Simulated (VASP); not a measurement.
# AgCl with r2SCAN + rVV10: from relaxation to properties, part 4 of 5

Wanted: the relaxed cell of AgCl and its properties. Left out of this account: 1 further run (core levels: core levels are not valid at this level). The start is a computed cell from the Materials Project.

VASP 6.6.1; r2SCAN with rVV10; plane waves and PAW (Ag, Cl).

So far, gap on the k-mesh (eV): 1.36 in steps 2, 4 and 6. The relaxed cell has a = 5.496 Å (conventional setting).

## (7) Dielectric tensor and Born charges (r2SCAN + rVV10)

The response to a static field gives the electronic dielectric tensor and the Born charges. It needs tightly converged orbitals, hence the small EDIFF.

The input, INCAR:

```
SYSTEM = AgCl
PREC = Accurate
ENCUT = 400
EDIFF = 1E-07
NELM = 100
ISMEAR = 0
SIGMA = 0.01
LREAL = .FALSE.
ALGO = Normal
METAGGA = R2SCAN
LUSE_VDW = .TRUE.
IVDW_NL = 2
BPARAM = 11.95
CPARAM = 0.0093
LASPH = .TRUE.
NBANDS = 15
LORBIT = 11
LWAVE = .FALSE.
LCHARG = .FALSE.
LCALCEPS = .TRUE.
LPEAD = .TRUE.
```

The input, POSCAR:

```
AgCl
1.0
    0.0000000000      2.7481520757      2.7481520757
    2.7481520757      0.0000000000      2.7481520757
    2.7481520757      2.7481520757      0.0000000000
Ag Cl
1 1
Direct
    0.0000000000      0.0000000000      0.0000000000
    0.5000000000      0.5000000000      0.5000000000
```

The input, KPOINTS:

```
Automatic mesh
0
Gamma
7 7 7
0 0 0
```

Potentials, in the order of the species: Ag and Cl (PBE family, release 64).

Run with:

```console
> mpirun -np 2 vasp_std
```

What it wrote:

```text
[banner, memory and clock lines left out]
running    2 mpi-ranks, on    1 nodes
 distrk:  each k-point on    2 cores,    1 groups
 distr:  one band on    1 cores,    2 groups

 POSCAR found type information on POSCAR AgCl
 POSCAR found :  2 types and       2 ions
 [... a notice as in an earlier step ...]

 [... a notice as in an earlier step ...]

 LDA part: xc-table for (None), standard interpolation
 [... a notice as in an earlier step ...]

 POSCAR, INCAR and KPOINTS ok, starting setup
 FFT: planning ... GRIDC
 FFT: planning ... GRID_SOFT
 FFT: planning ... GRID
 WAVECAR not read
 entering main loop
       N       E                     dE             d eps       ncg     rms          rms(c)
Total rVV10 correction in eV:      0.5284862    21.5737324
DAV:   1     0.540010964510E+02    0.54001E+02   -0.74296E+03   664   0.828E+02
DAV:   2    -0.305320194071E+02   -0.84533E+02   -0.78838E+02   832   0.199E+02
DAV:   3    -0.331498229903E+02   -0.26178E+01   -0.26141E+01   728   0.370E+01
DAV:   4    -0.331676262328E+02   -0.17803E-01   -0.17802E-01   864   0.328E+00
DAV:   5    -0.331678761082E+02   -0.24988E-03   -0.24987E-03   736   0.379E-01    0.707E+00
Total rVV10 correction in eV:      0.5278132    21.5737320
DAV:   6    -0.281633196852E+02    0.50046E+01   -0.36577E+00   672   0.198E+01    0.631E+00
Total rVV10 correction in eV:      0.5333126    21.5737320
DAV:   7    -0.281032321183E+02    0.60088E-01   -0.17019E-01   720   0.414E+00    0.401E+00
Total rVV10 correction in eV:      0.5417919    21.5737320
DAV:   8    -0.280915239917E+02    0.11708E-01   -0.11424E-01   712   0.381E+00    0.801E-01
Total rVV10 correction in eV:      0.5439894    21.5737320
DAV:   9    -0.280925834519E+02   -0.10595E-02   -0.40868E-03   808   0.671E-01    0.392E-01
Total rVV10 correction in eV:      0.5434015    21.5737320
DAV:  10    -0.280919201373E+02    0.66331E-03   -0.16070E-03   720   0.434E-01    0.124E-01
Total rVV10 correction in eV:      0.5430728    21.5737320
DAV:  11    -0.280918875854E+02    0.32552E-04   -0.50834E-04   816   0.179E-01    0.376E-02
Total rVV10 correction in eV:      0.5430929    21.5737320
DAV:  12    -0.280918856747E+02    0.19107E-05   -0.11735E-05   752   0.347E-02    0.227E-02
Total rVV10 correction in eV:      0.5432149    21.5737320
DAV:  13    -0.280918851706E+02    0.50405E-06   -0.20129E-05   720   0.484E-02    0.629E-03
Total rVV10 correction in eV:      0.5431994    21.5737320
DAV:  14    -0.280918849262E+02    0.24446E-06   -0.80799E-07   816   0.101E-02    0.195E-03
Total rVV10 correction in eV:      0.5431934    21.5737320
DAV:  15    -0.280918847965E+02    0.12967E-06   -0.11627E-07   448   0.352E-03    0.242E-04
Total rVV10 correction in eV:      0.5431934    21.5737320
DAV:  16    -0.280918847924E+02    0.40582E-08   -0.45154E-09   376   0.624E-04
|                                                                             |
|           W    W    AA    RRRRR   N    N  II  N    N   GGGG   !!!           |
|           W    W   A  A   R    R  NN   N  II  NN   N  G    G  !!!           |
|           W    W  A    A  R    R  N N  N  II  N N  N  G       !!!           |
|           W WW W  AAAAAA  RRRRR   N  N N  II  N  N N  G  GGG   !            |
|           WW  WW  A    A  R   R   N   NN  II  N   NN  G    G                |
|           W    W  A    A  R    R  N    N  II  N    N   GGGG   !!!           |
|                                                                             |
|     One or more components of EFIELD_PEAD are too large for comfort. In     |
|     all probability, you are too near to the onset of Zener tunneling.      |
|                                                                             |
|          e |E dot A_1| =  0.00000 > 1/10, E_g/N_1 =  0.02063                |
|          e |E dot A_2| =  0.02748 > 1/10, E_g/N_2 =  0.02063                |
|          e |E dot A_3| =  0.02748 > 1/10, E_g/N_3 =  0.02063                |
|                                                                             |
|     Possible SOLUTIONS:                                                     |
|      ) Choose a smaller electric field.                                     |
|      ) Use a less dense grid of k-points.                                   |
|                                                                             |

       N       E                     dE             d eps       ncg     rms          rms(c)
SDA:   1    -0.280918843860E+02   -0.28092E+02   -0.31509E-09  1600   0.788E-09   0.000E+00
Total rVV10 correction in eV:      0.5431925    21.5737320
DMP:   2    -0.280918843750E+02    0.10972E-07   -0.40497E-09  1600   0.810E-09   0.529E-09
 final diagonalization occupied
 p_tot=( -0.192E+02 -0.192E+02 -0.192E+02 )
Total rVV10 correction in eV:      0.5431929    21.5737320
       N       E                     dE             d eps       ncg     rms          rms(c)
Total rVV10 correction in eV:      0.5431929    21.5737320
 p_tot=( -0.192E+02 -0.192E+02 -0.192E+02 )
dp_tot=(  0.000E+00  0.000E+00  0.000E+00 )  diag[e(oo)]=(  1.00000    ---      ---   )
SDA:   1    -0.280918843751E+02    0.10873E-07   -0.31057E-04  1600   0.776E-04   0.000E+00
Total rVV10 correction in eV:      0.5431929    21.5737320
 p_tot=( -0.192E+02 -0.192E+02 -0.192E+02 )
dp_tot=(  0.311E-02  0.382E-06  0.382E-06 )  diag[e(oo)]=(  2.35384    ---      ---   )
DMP:   2    -0.280919083548E+02   -0.23980E-04   -0.18931E-04  1600   0.254E-04   0.422E-04
Total rVV10 correction in eV:      0.5431927    21.5737320
 p_tot=( -0.192E+02 -0.192E+02 -0.192E+02 )
dp_tot=(  0.641E-02  0.821E-06  0.821E-06 )  diag[e(oo)]=(  3.79351    ---      ---   )
DMP:   3    -0.280919200777E+02   -0.11723E-04   -0.50980E-05  1600   0.688E-05   0.113E-04
Total rVV10 correction in eV:      0.5431925    21.5737320
 p_tot=( -0.192E+02 -0.192E+02 -0.192E+02 )
dp_tot=(  0.840E-02  0.114E-05  0.114E-05 )  diag[e(oo)]=(  4.66337    ---      ---   )
DMP:   4    -0.280919226358E+02   -0.25581E-05   -0.25006E-05  1600   0.623E-05   0.431E-07
Total rVV10 correction in eV:      0.5431924    21.5737320
 p_tot=( -0.192E+02 -0.192E+02 -0.192E+02 )
dp_tot=(  0.901E-02  0.130E-05  0.130E-05 )  diag[e(oo)]=(  4.92955    ---      ---   )
DMP:   5    -0.280919242313E+02   -0.15955E-05   -0.17908E-05  1600   0.358E-05   0.172E-05
Total rVV10 correction in eV:      0.5431924    21.5737320
 p_tot=( -0.192E+02 -0.192E+02 -0.192E+02 )
dp_tot=(  0.886E-02  0.135E-05  0.135E-05 )  diag[e(oo)]=(  4.86136    ---      ---   )
DMP:   6    -0.280919253239E+02   -0.10925E-05   -0.70081E-06  1600   0.124E-05   0.979E-06
Total rVV10 correction in eV:      0.5431924    21.5737320
 p_tot=( -0.192E+02 -0.192E+02 -0.192E+02 )
[...]
N       E                     dE             d eps       ncg     rms          rms(c)
Total rVV10 correction in eV:      0.5431929    21.5737320
 p_tot=( -0.192E+02 -0.192E+02 -0.192E+02 )
dp_tot=(  0.000E+00  0.000E+00  0.000E+00 )  diag[e(oo)]=(    ---    1.00000    ---   )
SDA:   1    -0.280918843787E+02   -0.49999E-09   -0.31058E-04  1600   0.776E-04   0.000E+00
Total rVV10 correction in eV:      0.5431929    21.5737320
 p_tot=( -0.192E+02 -0.192E+02 -0.192E+02 )
dp_tot=(  0.197E-06  0.311E-02  0.333E-06 )  diag[e(oo)]=(    ---    2.35386    ---   )
DMP:   2    -0.280919083535E+02   -0.23975E-04   -0.18932E-04  1600   0.254E-04   0.422E-04
Total rVV10 correction in eV:      0.5431927    21.5737320
 p_tot=( -0.192E+02 -0.192E+02 -0.192E+02 )
dp_tot=(  0.645E-07  0.641E-02  0.394E-06 )  diag[e(oo)]=(    ---    3.79354    ---   )
DMP:   3    -0.280919200769E+02   -0.11723E-04   -0.50981E-05  1600   0.688E-05   0.113E-04
Total rVV10 correction in eV:      0.5431925    21.5737320
 p_tot=( -0.192E+02 -0.192E+02 -0.192E+02 )
dp_tot=( -0.338E-06  0.840E-02  0.187E-06 )  diag[e(oo)]=(    ---    4.66341    ---   )
DMP:   4    -0.280919226352E+02   -0.25583E-05   -0.25006E-05  1600   0.623E-05   0.430E-07
Total rVV10 correction in eV:      0.5431924    21.5737320
 p_tot=( -0.192E+02 -0.192E+02 -0.192E+02 )
dp_tot=( -0.733E-06  0.901E-02 -0.468E-07 )  diag[e(oo)]=(    ---    4.92960    ---   )
DMP:   5    -0.280919242307E+02   -0.15956E-05   -0.17908E-05  1600   0.358E-05   0.172E-05
Total rVV10 correction in eV:      0.5431924    21.5737320
 p_tot=( -0.192E+02 -0.192E+02 -0.192E+02 )
dp_tot=( -0.946E-06  0.886E-02 -0.150E-06 )  diag[e(oo)]=(    ---    4.86140    ---   )
DMP:   6    -0.280919253232E+02   -0.10924E-05   -0.70081E-06  1600   0.124E-05   0.979E-06
Total rVV10 correction in eV:      0.5431924    21.5737320
 p_tot=( -0.192E+02 -0.192E+02 -0.192E+02 )
dp_tot=( -0.981E-06  0.854E-02 -0.128E-06 )  diag[e(oo)]=(    ---    4.72449    ---   )
DMP:   7    -0.280919256601E+02   -0.33687E-06   -0.25330E-06  1600   0.670E-06  -0.707E-07
Total rVV10 correction in eV:      0.5431924    21.5737320
 p_tot=( -0.192E+02 -0.192E+02 -0.192E+02 )
dp_tot=( -0.924E-06  0.837E-02 -0.569E-07 )  diag[e(oo)]=(    ---    4.64692    ---   )
DMP:   8    -0.280919257767E+02   -0.11665E-06   -0.16616E-06  1600   0.441E-06  -0.498E-07
Total rVV10 correction in eV:      0.5431924    21.5737320
 p_tot=( -0.192E+02 -0.192E+02 -0.192E+02 )
dp_tot=( -0.848E-06  0.834E-02  0.605E-08 )  diag[e(oo)]=(    ---    4.63620    ---   )
DMP:   9    -0.280919258682E+02   -0.91461E-07   -0.96129E-07  1600   0.218E-06   0.432E-07
 final diagonalization full
 p_tot=( -0.192E+02 -0.192E+02 -0.192E+02 )
dp_tot=( -0.791E-06  0.838E-02  0.396E-07 )  diag[e(oo)]=(    ---    4.65207    ---   )
Total rVV10 correction in eV:      0.5431923    21.5737320
Total rVV10 correction in eV:      0.5431929    21.5737320
|                                                                             |
|           W    W    AA    RRRRR   N    N  II  N    N   GGGG   !!!           |
|           W    W   A  A   R    R  NN   N  II  NN   N  G    G  !!!           |
|           W    W  A    A  R    R  N N  N  II  N N  N  G       !!!           |
|           W WW W  AAAAAA  RRRRR   N  N N  II  N  N N  G  GGG   !            |
|           WW  WW  A    A  R   R   N   NN  II  N   NN  G    G                |
|           W    W  A    A  R    R  N    N  II  N    N   GGGG   !!!           |
|                                                                             |
|     One or more components of EFIELD_PEAD are too large for comfort. In     |
|     all probability, you are too near to the onset of Zener tunneling.      |
|                                                                             |
|          e |E dot A_1| =  0.02748 > 1/10, E_g/N_1 =  0.02063                |
|          e |E dot A_2| =  0.02748 > 1/10, E_g/N_2 =  0.02063                |
|          e |E dot A_3| =  0.00000 > 1/10, E_g/N_3 =  0.02063                |
|                                                                             |
|     Possible SOLUTIONS:                                                     |
|      ) Choose a smaller electric field.                                     |
|      ) Use a less dense grid of k-points.                                   |
|                                                                             |

       N       E                     dE             d eps       ncg     rms          rms(c)
Total rVV10 correction in eV:      0.5431929    21.5737320
SDA:   1    -0.280918842730E+02    0.41504E-04   -0.62471E-08  1600   0.156E-07   0.000E+00
Total rVV10 correction in eV:      0.5431929    21.5737320
DMP:   2    -0.280918843771E+02   -0.10417E-06   -0.60782E-09  1600   0.369E-08  -0.569E-08
Total rVV10 correction in eV:      0.5431929    21.5737320
DMP:   3    -0.280918843776E+02   -0.44452E-09   -0.11096E-08  1600   0.247E-08   0.808E-09
 final diagonalization occupied
 p_tot=( -0.192E+02 -0.192E+02 -0.192E+02 )
Total rVV10 correction in eV:      0.5431929    21.5737320
       N       E                     dE             d eps       ncg     rms          rms(c)
Total rVV10 correction in eV:      0.5431929    21.5737320
 p_tot=( -0.192E+02 -0.192E+02 -0.192E+02 )
dp_tot=(  0.000E+00  0.000E+00  0.000E+00 )  diag[e(oo)]=(    ---      ---    1.00000 )
SDA:   1    -0.280918843787E+02   -0.15568E-08   -0.31057E-04  1600   0.776E-04   0.000E+00
Total rVV10 correction in eV:      0.5431929    21.5737320
 p_tot=( -0.192E+02 -0.192E+02 -0.192E+02 )
dp_tot=(  0.605E-06  0.454E-06  0.311E-02 )  diag[e(oo)]=(    ---      ---    2.35384 )
DMP:   2    -0.280919083534E+02   -0.23975E-04   -0.18931E-04  1600   0.254E-04   0.422E-04
Total rVV10 correction in eV:      0.5431927    21.5737320
 p_tot=( -0.192E+02 -0.192E+02 -0.192E+02 )
dp_tot=(  0.542E-06  0.185E-06  0.641E-02 )  diag[e(oo)]=(    ---      ---    3.79350 )
DMP:   3    -0.280919200761E+02   -0.11723E-04   -0.50978E-05  1600   0.688E-05   0.113E-04
Total rVV10 correction in eV:      0.5431925    21.5737320
 p_tot=( -0.192E+02 -0.192E+02 -0.192E+02 )
dp_tot=(  0.964E-07 -0.464E-06  0.840E-02 )  diag[e(oo)]=(    ---      ---    4.66334 )
DMP:   4    -0.280919226341E+02   -0.25580E-05   -0.25007E-05  1600   0.623E-05   0.430E-07
Total rVV10 correction in eV:      0.5431924    21.5737320
 p_tot=( -0.192E+02 -0.192E+02 -0.192E+02 )
dp_tot=( -0.253E-06 -0.979E-06  0.901E-02 )  diag[e(oo)]=(    ---      ---    4.92951 )
DMP:   5    -0.280919242298E+02   -0.15956E-05   -0.17908E-05  1600   0.358E-05   0.172E-05
Total rVV10 correction in eV:      0.5431924    21.5737320
 p_tot=( -0.192E+02 -0.192E+02 -0.192E+02 )
dp_tot=( -0.334E-06 -0.117E-05  0.886E-02 )  diag[e(oo)]=(    ---      ---    4.86131 )
DMP:   6    -0.280919253224E+02   -0.10926E-05   -0.70079E-06  1600   0.124E-05   0.979E-06
Total rVV10 correction in eV:      0.5431924    21.5737320
 p_tot=( -0.192E+02 -0.192E+02 -0.192E+02 )
dp_tot=( -0.252E-06 -0.114E-05  0.854E-02 )  diag[e(oo)]=(    ---      ---    4.72440 )
DMP:   7    -0.280919256591E+02   -0.33678E-06   -0.25329E-06  1600   0.670E-06  -0.707E-07
Total rVV10 correction in eV:      0.5431924    21.5737320
 p_tot=( -0.192E+02 -0.192E+02 -0.192E+02 )
dp_tot=( -0.153E-06 -0.105E-05  0.837E-02 )  diag[e(oo)]=(    ---      ---    4.64683 )
DMP:   8    -0.280919257758E+02   -0.11665E-06   -0.16614E-06  1600   0.441E-06  -0.498E-07
Total rVV10 correction in eV:      0.5431924    21.5737320
 p_tot=( -0.192E+02 -0.192E+02 -0.192E+02 )
dp_tot=( -0.965E-07 -0.971E-06  0.834E-02 )  diag[e(oo)]=(    ---      ---    4.63612 )
DMP:   9    -0.280919258673E+02   -0.91511E-07   -0.96120E-07  1600   0.218E-06   0.431E-07
 final diagonalization full
 p_tot=( -0.192E+02 -0.192E+02 -0.192E+02 )
dp_tot=( -0.780E-07 -0.923E-06  0.838E-02 )  diag[e(oo)]=(    ---      ---    4.65200 )
Total rVV10 correction in eV:      0.5431923    21.5737320
Total rVV10 correction in eV:      0.5431929    21.5737320
Total rVV10 correction in eV:      0.5431929    21.5737320
Total rVV10 correction in eV:      0.5431929    21.5737320
   1 F= -.28091926E+02 E0= -.28091926E+02  d E =-.578355E-15
```

Wall time 9 min (2 MPI ranks of Intel Xeon 6975P-C (Granite Rapids), shared host); peak memory 0.6 GiB; 18 min of CPU time.

From OUTCAR (step 7):

```text
   k-points           NKPTS =     20   k-points in BZ     NKDIM =     20   number of bands    NBANDS=     16

   NELECT =      18.0000    total number of electrons

            Ionic dipole moment: p[ion]=(   -19.23706   -19.23706   -19.23706 ) |e| Angst

 Total electronic dipole moment: p[elc]=(     0.00000     0.00000     0.00838 ) |e| Angst

 MACROSCOPIC STATIC DIELECTRIC TENSOR (including local field effects)
 ------------------------------------------------------
           4.652033    -0.000000     0.000000
           0.000000     4.652033     0.000000
           0.000000     0.000000     4.652033
 ------------------------------------------------------

 PIEZOELECTRIC TENSOR (including local field effects) (C/m^2)
          XX          YY          ZZ          XY          YZ          ZX
  --------------------------------------------------------------------------------
  x     0.00000     0.00000     0.00000     0.00000     0.00000     0.00000
  y     0.00000     0.00000     0.00000     0.00000     0.00000     0.00000
  z     0.00000     0.00000     0.00000     0.00000     0.00000     0.00000

 BORN EFFECTIVE CHARGES (including local field effects) (in |e|, cummulative output)
 ---------------------------------------------------------------------------------
 ion    1
    1     1.51362     0.00000     0.00000
    2     0.00000     1.51362     0.00000
    3     0.00000    -0.00000     1.51362
 ion    2
    1    -1.51362     0.00000     0.00000
    2     0.00000    -1.51362    -0.00000
    3    -0.00000     0.00000    -1.51362

  Total       -0.0148118     -0.0148118     -0.0148118      0.0000000      0.0000000     -0.0000000
  in kB       -0.5716974     -0.5716974     -0.5716974      0.0000000      0.0000000     -0.0000000
  external PRESSURE =      -0.5716974 kB  Pullay stress =       0.0000000 kB

 POSITION                                       TOTAL-FORCE (eV/Angst)
 -----------------------------------------------------------------------------------
      0.00000      0.00000      0.00000         0.000000      0.000000      0.000000
      2.74815      2.74815      2.74815         0.000000      0.000000     -0.000000
 -----------------------------------------------------------------------------------
    total drift:                                0.000000      0.000000      0.000000

[... 6 parts as in an earlier step ...]

[... 4 further parts left out ...]
```

Energies printed during the response cycles are not total energies of the cell. The log warns that the applied field is near the limit of Zener tunnelling for this mesh, so the response is less certain.

Numbers from this step:

```
bands                : 16
irreducible k-points : 20
```

Electronic dielectric tensor with local fields:

```
4.65 0.00 0.00
0.00 4.65 0.00
0.00 0.00 4.65
```

Born effective charge (e), principal values of the symmetric part by kind of site:

```csv
atom,atoms with these values,low,middle,high,mean
Ag1,1,1.51,1.51,1.51,1.51
Cl2,1,-1.51,-1.51,-1.51,-1.51
```

In full for Ag1:

```
1.51 0.00 0.00
0.00 1.51 0.00
0.00 0.00 1.51
```

The Born charges sum to zero; the printed set may have that rule imposed, so this is no test. The mean Born charge of Cl, -1.51 e, exceeds its nominal -1, the mark of charge that flows along bonds as atoms move.

## Correction: the field's strength, and how tightly its response was converged

The log of the dielectric run in step 7 has this warning:

```text
 -----------------------------------------------------------------------------
|                                                                             |
|           W    W    AA    RRRRR   N    N  II  N    N   GGGG   !!!           |
|           W    W   A  A   R    R  NN   N  II  NN   N  G    G  !!!           |
|           W    W  A    A  R    R  N N  N  II  N N  N  G       !!!           |
|           W WW W  AAAAAA  RRRRR   N  N N  II  N  N N  G  GGG   !            |
|           WW  WW  A    A  R   R   N   NN  II  N   NN  G    G                |
|           W    W  A    A  R    R  N    N  II  N    N   GGGG   !!!           |
|                                                                             |
|     One or more components of EFIELD_PEAD are too large for comfort. In     |
|     all probability, you are too near to the onset of Zener tunneling.      |
|                                                                             |
|          e |E dot A_1| =  0.00000 > 1/10, E_g/N_1 =  0.02063                |
|          e |E dot A_2| =  0.02748 > 1/10, E_g/N_2 =  0.02063                |
|          e |E dot A_3| =  0.02748 > 1/10, E_g/N_3 =  0.02063                |
|                                                                             |
|     Possible SOLUTIONS:                                                     |
|      ) Choose a smaller electric field.                                     |
|      ) Use a less dense grid of k-points.                                   |
|                                                                             |
 -----------------------------------------------------------------------------
```

A finite field only has a stable state while its potential drop over the cells that the k mesh samples stays well below the gap. This field is past VASP's margin for that.

The rerun applies a weaker field. A weak field changes the energy so little that EDIFF has to be far tighter too. Changes to INCAR:

```diff
-EDIFF = 1E-07
+EDIFF = 1E-11
-NELM = 100
+NELM = 500
+EFIELD_PEAD = 0.002 0.002 0.002
```

Before and after:

| run | field (eV/Å) | ε∞ xx | Born charge xx of the first Ag (e) | Born charge xx of the first Cl (e) | wall time |
| --- | --- | --- | --- | --- | --- |
| first run | 0.01 | 4.652 | 1.514 | -1.514 | 9 min |
| tighter thresholds | 0.01 | 4.628 | 1.391 | -1.391 | 59 min |
| test | 0.004 | 4.628 | 1.391 | -1.391 | 47 min |
| rerun | 0.002 | 4.627 | 1.391 | -1.391 | 43 min |

The last step of the series changes these results by at most 0.001 in ε∞ and 0.001 e, which is about how well the rerun is converged in this setting. The warning on the field is gone from the rerun's log. The first run was on 2 MPI ranks of Intel Xeon 6975P-C (Granite Rapids), shared host. The new runs used another build of VASP 6.6.1, on 4 MPI ranks of AMD EPYC (Zen 4) in a virtual machine, shared host.

The Born charge xx of the first Ag goes from 1.514 to 1.391 e (-8.1 %) and the Born charge xx of the first Cl goes from -1.514 to -1.391 e (-8.1 %). The second row already has most of that change, so it comes mainly from how the first run was converged. These values supersede the first ones. Other numbers and conclusions above still rest on the first settings, and may be off too.

[end of part 4 of 5]

[Lines on the potential files, build, host, timing and source positions are cut from VASP's logs without a mark.]

[Logs are printed without paths, hosts, clocks, repeated set-up lines and the standing remarks that a program may print on its own settings, such as how far it seeks lower states.]

[Hosts, paths, dates, database ids (printed as entryN), source tags and the programs' standing remarks are cut or masked in the printed files.]
